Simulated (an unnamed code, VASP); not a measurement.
# Cross-check of Al (Aluminum) between VASP and the unnamed code, part 2 of 2

One calculation is typed for both programs; each brings its own data sets. How far apart do they land? The cell is taken from a series of runs on this material, whose earlier steps may have relaxed, scaled, displaced or heated it; both programs get it as it stands.

VASP 6.6.1 and the unnamed code.

So far: The structure; VASP: elastic constants, LDA.

## 3. The unnamed code: elastic constants, LDA

Level of this step: the unnamed code beside VASP: Kohn-Sham DFT, plane waves, LDA (unnamed code).

The unnamed code runs on its default PAW (the set named soft_2) files.

The same cell, functional (in two slightly different forms), mesh and smearing now go to the unnamed code.

input.yaml

```yaml
crystal:
  lattice:
    - [0.0, 2.0093980901, 2.0093980901]
    - [2.0093980901, 0.0, 2.0093980901]
    - [2.0093980901, 2.0093980901, 0.0]
  atoms:
    - { symbol: Al, position: [0.0, 0.0, 0.0] }
kpoints:
  mp_grid: { grid: [10, 10, 10] }
hamiltonian:
  xc: lda
scf:
  occupations: { method: gaussian, width: 0.1 }
output:
  forces: true
  stress: true
  eigenvalues: true
basis:
  ecutwfc: 260.0
elastic:
  mode: relaxed_ion
  amplitude: 0.01
```

Run with:

```sh
$ dft run input.yaml --threads 8 --pin off --max-ram 14336MiB --backend cpu --events-out ev --progress --plain --runs-dir out
```

Numbers of over 12 decimals in the logs are rounded to 6 here.

The log of the run:

```text
Warning: basis.ecutwfc = 260 eV is below the records' recommended 420 eV, and the density's cutoff is lower with it unless basis.ecutrho_ratio is high enough to keep the records' density cutoff: compare with a run at a higher cutoff
Engine: dft, aarch64-unknown-linux-gnu
Pseudopotentials: kind: paw
Pseudopotential: Al, paw, valence charge 3, recommended cutoff 420 eV (normal), Al.paw
Functional definition: SPW92
  exchange = slater_x
  correlation = pw_c
Crystal: 1 atoms, lattice volume = 16.227 Å³
Basis set: ecut = 260 eV, 169 PW (Γ)
Bands: 6, of which v1, the nominal top of the filled ones, is band 2 counted from 1 (1 counted from 0)
Symmetry: 48 space group operations
Space group: Fm-3m (ITA 225), of the structure as read, at distance tolerance 2.5e-5 Å
k-points: 47 of 1000
Non-local potential: Al, projectors of the file, l = 0: 2, l = 1: 2, l = 2: 1
PAW form: soft (Blöchl's): semilocal exchange-correlation on the pseudo side does not see the compensation charge
PAW frozen core: Al, regenerated for the run's functional, and the local potential with it (the file was generated under x = pbe(κ = 0.804, μ = 0.219515), c = pbe(β = 0.066725))
PAW one-centre angular grid: Al, 110 points (default); XC on 64 Gauss nodes
Initial density: superposition of atomic densities (neutral atoms: chi_scale 0, normalization atom), corrected by the library's trained network
Initial wavefunctions: pseudopotential atomic-orbital guess
Functional: x = slater, c = lda
SCF iter   1: F=—  HF=-512.761057 eV  |F-HF|=—  |Δ(HF+E_count)|=         —  Δρ=3.38e-3  dr2=1.31e-3  ethr=1.77e-3  ⟨swp⟩=4.9  Hψ=2432  notcnv=0
preconditioner: auto → none  [metal: Δε(μ)=0.052 eV  Ē_g=13.297 eV  σ=0.100 eV  W_gap=0.27  n_scr=0 (ndim 8)  ℏωp=16.0 eV  f_vac=0.000  D(μ)=1.10/eV (n_scr^D=14)]
SCF iter   2: F=—  HF=-512.760754 eV  |F-HF|=—  |Δ(HF+E_count)|=   3.03e-4  Δρ=1.58e-3  dr2=2.62e-4  ethr=4.37e-5  ⟨swp⟩=1.0  Hψ=658  notcnv=0
SCF iter   3: F=—  HF=-512.760715 eV  |F-HF|=—  |Δ(HF+E_count)|=   3.89e-5  Δρ=7.34e-5  dr2=2.50e-7  ethr=8.73e-6  ⟨swp⟩=2.0  Hψ=329  notcnv=0
SCF iter   4: F=—  HF=-512.760716 eV  |F-HF|=—  |Δ(HF+E_count)|=   9.82e-7  Δρ=1.13e-5  dr2=3.77e-9  ethr=8.34e-9  ⟨swp⟩=1.1  Hψ=266  notcnv=0
SCF iter   5: F=—  HF=-512.760716 eV  |F-HF|=—  |Δ(HF+E_count)|=   1.18e-8  Δρ=1.24e-7  dr2=1.66e-12  ethr=1.26e-10  ⟨swp⟩=2.0  Hψ=329  notcnv=0
SCF iter   6: F=-512.760716 eV  HF=-512.760716 eV  |F-HF|=1.14e-13  |Δ(HF+E_count)|=  4.55e-13  Δρ=2.25e-8  dr2=8.70e-14  ethr=1.00e-12  ⟨swp⟩=5.1  Hψ=922  notcnv=0
SCF 1 converged in 6 iterations: F = -512.760716 eV  dr2 = 8.70e-14
  greatest PAW one-centre occupation: 0.460 electrons in one spin orbital (limit 2), on the Al atom at site 0 (counted from 0), in its partial waves of l = 0
Crystal: 1 atoms, lattice volume = 15.902 Å³
Basis set: ecut = 260 eV, 161 PW (Γ)
Symmetry: 16 space group operations
k-points: 102 of 1000
Initial density: handed on by an earlier stage of this run
Initial wavefunctions: those handed on with the density
iter 1 solved again at ethr=1.81e-6 eV; its pass at ethr=3.10e-3 eV (dr2=5.44e-5 eV) is discarded
SCF iter   1: F=—  HF=-512.761783 eV  |F-HF|=—  |Δ(HF+E_count)|=         —  Δρ=6.44e-4  dr2=5.73e-5  ethr=1.81e-6  ⟨swp⟩=2.1  Hψ=6195  notcnv=0  defer=7
preconditioner: auto → none  [metal: Δε(μ)=0.027 eV  Ē_g=13.445 eV  σ=0.100 eV  W_gap=0.15  n_scr=0 (ndim 8)  ℏωp=16.1 eV  f_vac=0.000  D(μ)=0.96/eV (n_scr^D=14)]
SCF iter   2: F=—  HF=-512.761737 eV  |F-HF|=—  |Δ(HF+E_count)|=   4.60e-5  Δρ=3.11e-4  dr2=1.29e-5  ethr=1.81e-6  ⟨swp⟩=1.0  Hψ=564  notcnv=0  defer=7
SCF iter   3: F=—  HF=-512.761723 eV  |F-HF|=—  |Δ(HF+E_count)|=   1.39e-5  Δρ=6.30e-6  dr2=3.53e-9  ethr=4.31e-7  ⟨swp⟩=1.0  Hψ=564  notcnv=0  defer=7
[...]
SCF 2 converged in 6 iterations: F = -512.761723 eV  dr2 = 4.26e-16
  greatest PAW one-centre occupation: 0.461 electrons in one spin orbital (limit 2), on the Al atom at site 0 (counted from 0), in its partial waves of l = 0
Crystal: 1 atoms, lattice volume = 16.551 Å³
[...]
SCF 6 converged in 6 iterations: F = -512.761758 eV  dr2 = 7.56e-15
[...]
preconditioner: auto → none  [metal: Δε(μ)=0.022 eV  Ē_g=13.262 eV  σ=0.100 eV  W_gap=0.12  n_scr=0 (ndim 8)  ℏωp=16.0 eV  f_vac=0.000  D(μ)=0.93/eV (n_scr^D=14)]
[...]
SCF iter   4: F=—  HF=-512.761758 eV  |F-HF|=—  |Δ(HF+E_count)|=   1.06e-7  Δρ=3.63e-7  dr2=1.69e-11  ethr=3.96e-11  ⟨swp⟩=2.2  Hψ=1210  notcnv=0  defer=5
SCF iter   5: F=-512.761758 eV  HF=-512.761758 eV  |F-HF|=2.27e-13  |Δ(HF+E_count)|=  1.48e-12  Δρ=2.45e-8  dr2=9.50e-14  ethr=1.00e-12  ⟨swp⟩=3.0  Hψ=2947  notcnv=0
SCF 7 converged in 5 iterations: F = -512.761758 eV  dr2 = 9.50e-14
Crystal: 1 atoms, lattice volume = 16.226 Å³
SCF iter   1: F=—  HF=-512.761797 eV  |F-HF|=—  |Δ(HF+E_count)|=         —  Δρ=4.37e-5  dr2=2.87e-7  ethr=1.00e-12  ⟨swp⟩=8.1  Hψ=9414  notcnv=0  defer=5
preconditioner: auto → none  [metal: Δε(μ)=0.011 eV  Ē_g=13.275 eV  σ=0.100 eV  W_gap=0.06  n_scr=0 (ndim 8)  ℏωp=16.0 eV  f_vac=0.000  D(μ)=1.05/eV (n_scr^D=14)]
SCF iter   2: F=—  HF=-512.761797 eV  |F-HF|=—  |Δ(HF+E_count)|=   5.22e-8  Δρ=1.82e-5  dr2=4.26e-8  ethr=1.00e-12  ⟨swp⟩=2.7  Hψ=2837  notcnv=0  defer=5
SCF iter   3: F=—  HF=-512.761797 eV  |F-HF|=—  |Δ(HF+E_count)|=   4.05e-9  Δρ=1.46e-6  dr2=6.38e-11  ethr=1.00e-12  ⟨swp⟩=3.1  Hψ=1482  notcnv=0  defer=5
SCF iter   4: F=-512.761797 eV  HF=-512.761797 eV  |F-HF|=1.14e-13  |Δ(HF+E_count)|=  1.65e-10  Δρ=2.64e-8  dr2=2.68e-14  ethr=1.00e-12  ⟨swp⟩=2.5  Hψ=3070  notcnv=0
SCF 8 converged in 4 iterations: F = -512.761797 eV  dr2 = 2.68e-14
SCF iter   1: F=—  HF=-512.761797 eV  |F-HF|=—  |Δ(HF+E_count)|=         —  Δρ=4.37e-5  dr2=2.88e-7  ethr=1.00e-12  ⟨swp⟩=8.1  Hψ=9379  notcnv=0  defer=3
SCF iter   2: F=—  HF=-512.761797 eV  |F-HF|=—  |Δ(HF+E_count)|=   5.24e-8  Δρ=1.82e-5  dr2=4.27e-8  ethr=1.00e-12  ⟨swp⟩=2.7  Hψ=2837  notcnv=0  defer=3
SCF iter   3: F=—  HF=-512.761797 eV  |F-HF|=—  |Δ(HF+E_count)|=   4.08e-9  Δρ=1.46e-6  dr2=6.39e-11  ethr=1.00e-12  ⟨swp⟩=3.0  Hψ=1482  notcnv=0  defer=3
SCF iter   4: F=-512.761797 eV  HF=-512.761797 eV  |F-HF|=2.27e-13  |Δ(HF+E_count)|=  1.65e-10  Δρ=2.64e-8  dr2=2.68e-14  ethr=1.00e-12  ⟨swp⟩=2.5  Hψ=3074  notcnv=0
SCF 9 converged in 4 iterations: F = -512.761797 eV  dr2 = 2.68e-14
WARN: the elastic stencil's two pairs of strained cells disagree: C11 (strain 11) reads -36.90 GPa from the cells at ±δ and -14.28 from those at ±2δ, which the stencil makes -44.44; C44 (strain 23) reads -47.14 GPa from the cells at ±δ and -26.80 from those at ±2δ, which the stencil makes -53.92; the limit is 2 % of the column's largest entry (no column's own pairs agree, so each is held to its own). A stress that is smooth and near linear over the cells gives both pairs one slope, so the constants of these columns, the constants that the crystal's symmetry builds from them and the moduli and the stability verdict built on them are in doubt. [rest of the remark cut]
SCF converged after 6 iterations
Free energy (F): -512.760716 eV
Harris-Foulkes:  -512.760716 eV  (|F-HF|=1.14e-13)
Internal energy: -512.755195 eV  (E = F + TS)
E sigma→0 (E₀):  -512.757956 eV
Entropy (-TS):   -0.005520 eV (-5.520 meV/atom)
Fermi energy:    8.083684 eV
--- Per-component energies (eV) ---
  E_band       = 10.494019
  E_kinetic    = 23.009497
  E_local      = 9.601275  (includes V_loc(G=0)·N_el)
  E_nonlocal   = 11.123345
  E_hartree    = 0.100969
  E_xc         = -39.424334
  E_vxc        = -29.417551  (∫ρ·V_xc dr)
  E_paw        = -443.296081  (= ΣΔE_a)
  E_vpaw       = -4.024460  (= ΣTr[D̂ρ^β])
  E_aug_tail   = -0.000025  (compensation charges beyond the density's cutoff)
  E_ewald      = -73.925557
  E_core_change = 0.055717  (= ΣΔE_core)
  E_smearing   = -0.005520  (= −TS)
  E_closure    = -0.000000  (closes the sum)
  Σ components = -512.760716   (vs F -512.760716, Δ=0.00e0)
--- Forces (eV/Å), atoms counted from 1 ---
  atom   1  Al     0.00000000     0.00000000     0.00000000
  max |Σ_I F_I| component: 6.57e-32 eV/Å
--- Stress (GPa, compression-positive) ---
        0.006625       0.000000      -0.000000
        0.000000       0.006625      -0.000000
       -0.000000      -0.000000       0.006625
  P = ⅓ Tr σ = 0.0066 GPa (0.066 kbar)
--- Band table (eV; the first three rows and the last of 47) ---
  k-point 0: bands = ["-3.3021", "20.4606", "20.4606", "20.4606", "22.1148", "22.1148"]
  k-point 1: bands = ["-3.0267", "17.2880", "19.8051", "19.8051", "22.8094", "23.1974"]
  k-point 2: bands = ["-2.2029", "13.3008", "19.0906", "19.0906", "22.5248", "23.5496"]
  k-point 46: bands = ["6.3725", "7.6607", "8.0363", "9.6174", "21.3978", "23.0380"]
--- Elastic constants: 2 strain directions × 4 members + reference (group order 48) ---
  dense FFT box of the reference and of every strained cell: 16×16×16
  strains applied: 11, 23; error gains: componentwise 1.00 (the most a stress slope's error grows in a printed constant), spectral 1.73 (1 for all six strains in a standard setting)
  C = ∂σ_k/∂η_j (tension-positive GPa; Voigt order 11 22 33 23 13 12):
       -44.438    133.955    133.955     -0.000     -0.000     -0.000
       133.955    -44.438    133.955     -0.000      0.000     -0.000
       133.955    133.955    -44.438     -0.000      0.000      0.000
         0.000      0.000      0.000    -53.917      0.000      0.000
        -0.000      0.000      0.000     -0.000    -53.917      0.000
         0.000     -0.000      0.000      0.000      0.000    -53.917
  reference stress σ⁰ (GPa):     -0.007     -0.007     -0.007      0.000      0.000     -0.000
  C* (energy form; C + prestress term) asymmetry max|C*_kj − C*_jk| = 2.842e-14 GPa — a small one proves nothing (zero by symmetry where the batch's group is 432, −43m or m−3m); a large one is finite-difference/SCF noise where every solve meets its electron count
  moduli (Voigt/Reuss/Hill, GPa): K = 74.49/74.49/74.49   G = -68.03/-64.05/-66.04   E = -281.22   ν = 1.129
  mechanically stable: NO (min eigenvalue of sym C = -178.39 GPa)
  strain η (Voigt 11):  stress-route row diagonal C_11 = -44.44 GPa, energy-path curvature d²(F+E_count+ΔE)/dδ²/Ω₀ = -76.38 GPa
    cells at ±δ against ±2δ: C11 -36.90 and -14.28 GPa, apart by 16.88 % of the column's largest entry
         δ    σ_11 (GPa)             F (eV)   n_scf  n_hpsi   n_pw
    -2.000e-2       0.3701        -512.7617231       6   11062    161   relax 0 steps, max|allowed force component| 0.00e0 eV/Å
    -1.000e-2       0.0965        -512.7614289       4   10351    169   relax 0 steps, max|allowed force component| 0.00e0 eV/Å
     1.000e-2      -0.6415        -512.7616616       5   11272    169   relax 0 steps, max|allowed force component| 0.00e0 eV/Å
     2.000e-2      -0.2011        -512.7618287       5   10966    169   relax 0 steps, max|allowed force component| 0.00e0 eV/Å
  strain η (Voigt 23):  stress-route row diagonal C_44 = -53.92 GPa, energy-path curvature d²(F+E_count+ΔE)/dδ²/Ω₀ = -54.45 GPa
    cells at ±δ against ±2δ: C44 -47.14 and -26.80 GPa, apart by 37.72 % of the column's largest entry
         δ    σ_23 (GPa)             F (eV)   n_scf  n_hpsi   n_pw
    -2.000e-2       0.5359        -512.7617577       6   18611    169   relax 0 steps, max|allowed force component| 0.00e0 eV/Å
    -1.000e-2       0.4713        -512.7617968       4   18820    169   relax 0 steps, max|allowed force component| 0.00e0 eV/Å
     1.000e-2      -0.4714        -512.7617969       4   18845    169   relax 0 steps, max|allowed force component| 0.00e0 eV/Å
     2.000e-2      -0.5360        -512.7617579       5   18211    169   relax 0 steps, max|allowed force component| 0.00e0 eV/Å
```

Wall time 2 s (8 threads of Arm Neoverse N1, shared host); peak memory 0.25 GiB.

In the SCF lines HF is the Harris–Foulkes energy and dr2 the Hartree energy of the density residual, in eV; the loop may stop once dr2 is under the threshold and the program's other checks hold. Hψ counts applications of the Hamiltonian.

## 4. Differences

Known differences besides the potentials themselves: the two LDA forms differ slightly; the cutoff is 260 eV in the unnamed code and 500 eV in VASP; VASP's log shows a relativistic correction to its local exchange, the unnamed code's none; VASP takes each elastic constant from one size of strain, the unnamed code from those that its log lists; the unnamed code's log warns that its cutoff lies below the recommended one. Total energies have different zeros and are not compared.

Compared:

```
 quantity  unnamed  VASP  difference
C11 (GPa)   -44.4   -6.7   +563.25 %
C22 (GPa)   -44.4   -6.7   +563.25 %
C33 (GPa)   -44.4   -6.7   +563.25 %
C12 (GPa)   134.0  113.4    +18.14 %
C13 (GPa)   134.0  113.4    +18.14 %
C23 (GPa)   134.0  113.4    +18.14 %
C44 (GPa)   -53.9  -47.9    +12.56 %
C55 (GPa)   -53.9  -47.9    +12.56 %
C66 (GPa)   -53.9  -47.9    +12.56 %
```

## 5. Summary of results

| Item | Value |
| --- | --- |
| difference in C11 (elastic constants, LDA) | 563 % |

**Reading.** The difference in C11 is 563 % (elastic constants, LDA), beyond the 5 % picked in this series as the mark of a large difference. What causes the difference of the elastic constants, LDA pair stays open here; the unnamed code's own log doubts the convergence of this run. Such differences can come from data sets, numerical settings and the points named under the comparisons, not from the functional's error against experiment.

## Rerun: too coarse a k mesh for elastic constants

The input and log of the run discussed here aren't shown above.

The elastic constants of VASP's elastic run of Al at LDA come from a 10×10×10 mesh. They are small differences of stresses, which magnify any error of sampling. Where there is no gap, a strain also moves states across the Fermi level, and with few k points each crossing weighs heavily, so the shear constants above all can be far off. VASP doesn't warn of that. The tensor has a negative eigenvalue, which would make the crystal mechanically unstable.

Below, "first run" is VASP's elastic run of Al at LDA. The reruns have denser meshes. The cell needs mending first: a single point on a 20×20×20 mesh shows a stress of up to 2.0 GPa on it. It is relaxed there (ISIF = 3; 2 runs), which takes its volume from 16.23 to 15.81 Å³ an atom, and the series runs on that cell. The relaxation frees the cell's shape and the atoms too, within their symmetry. So the new constants are those of the relaxed structure (space group No. 225), which lies 0.003 eV an atom below the first run's on that mesh, and needn't be the material's lowest.

The rerun's KPOINTS:

```
Automatic mesh
0
Gamma
56 56 56
0 0 0
```

The runs side by side:

| run | k mesh | volume (Å³/atom) | C11 (GPa) | C12 (GPa) | C44 (GPa) |
| --- | --- | --- | --- | --- | --- |
| first run | 10×10×10 | 16.23 | -6.7 | 113.4 | -47.9 |
| the same again | 10×10×10 | 16.23 | -6.7 | 113.4 | -47.9 |
| test | 14×14×14 | 15.81 | 125.0 | 63.4 | -3.8 |
| test | 20×20×20 | 15.81 | 97.7 | 77.4 | 33.2 |
| test | 24×24×24 | 15.81 | 103.9 | 74.0 | 16.6 |
| test | 28×28×28 | 15.81 | 111.1 | 71.0 | 28.5 |
| test | 34×34×34 | 15.81 | 112.2 | 70.5 | 28.4 |
| test | 40×40×40 | 15.81 | 128.1 | 63.2 | 39.8 |
| test | 46×46×46 | 15.81 | 125.2 | 64.3 | 38.9 |
| rerun | 56×56×56 | 15.81 | 122.8 | 65.5 | 36.8 |

The series hasn't fully settled: over its last three rows C11 still varies by 5.3 GPa, so the rerun is uncertain by about that much. The first run was on 1 MPI rank of Intel Xeon Platinum 8375C at 2.90GHz (Ice Lake), shared host. The later ones used another build of VASP 6.6.1, on AMD EPYC (Zen 3, Zen 4 and Zen 5) in virtual machines on shared hosts.

C11 goes from -6.7 to 122.8 GPa, C12 goes from 113.4 to 65.5 GPa (-42.3 %) and C44 goes from -47.9 to 36.8 GPa. The rerun's tensor is that of a stable crystal, so the instability came from the set-up. The first constants and cell are no properties of Al. The unnamed code's run of that pair had the same setting and wasn't repeated, so the pair only shows how the two programs differ on such a set-up.

[Lines on the potential files, build, host, timing and source positions are cut from VASP's logs without a mark.]

[Logs are printed without paths, hosts, clocks, repeated set-up lines and the standing remarks that a program may print on its own settings, such as how far it seeks lower states.]

[Hosts, paths, dates, database ids (printed as entryN), source tags and the programs' standing remarks are cut or masked in the printed files.]

[VASP runs that did not converge can be left out without a line of their own.]
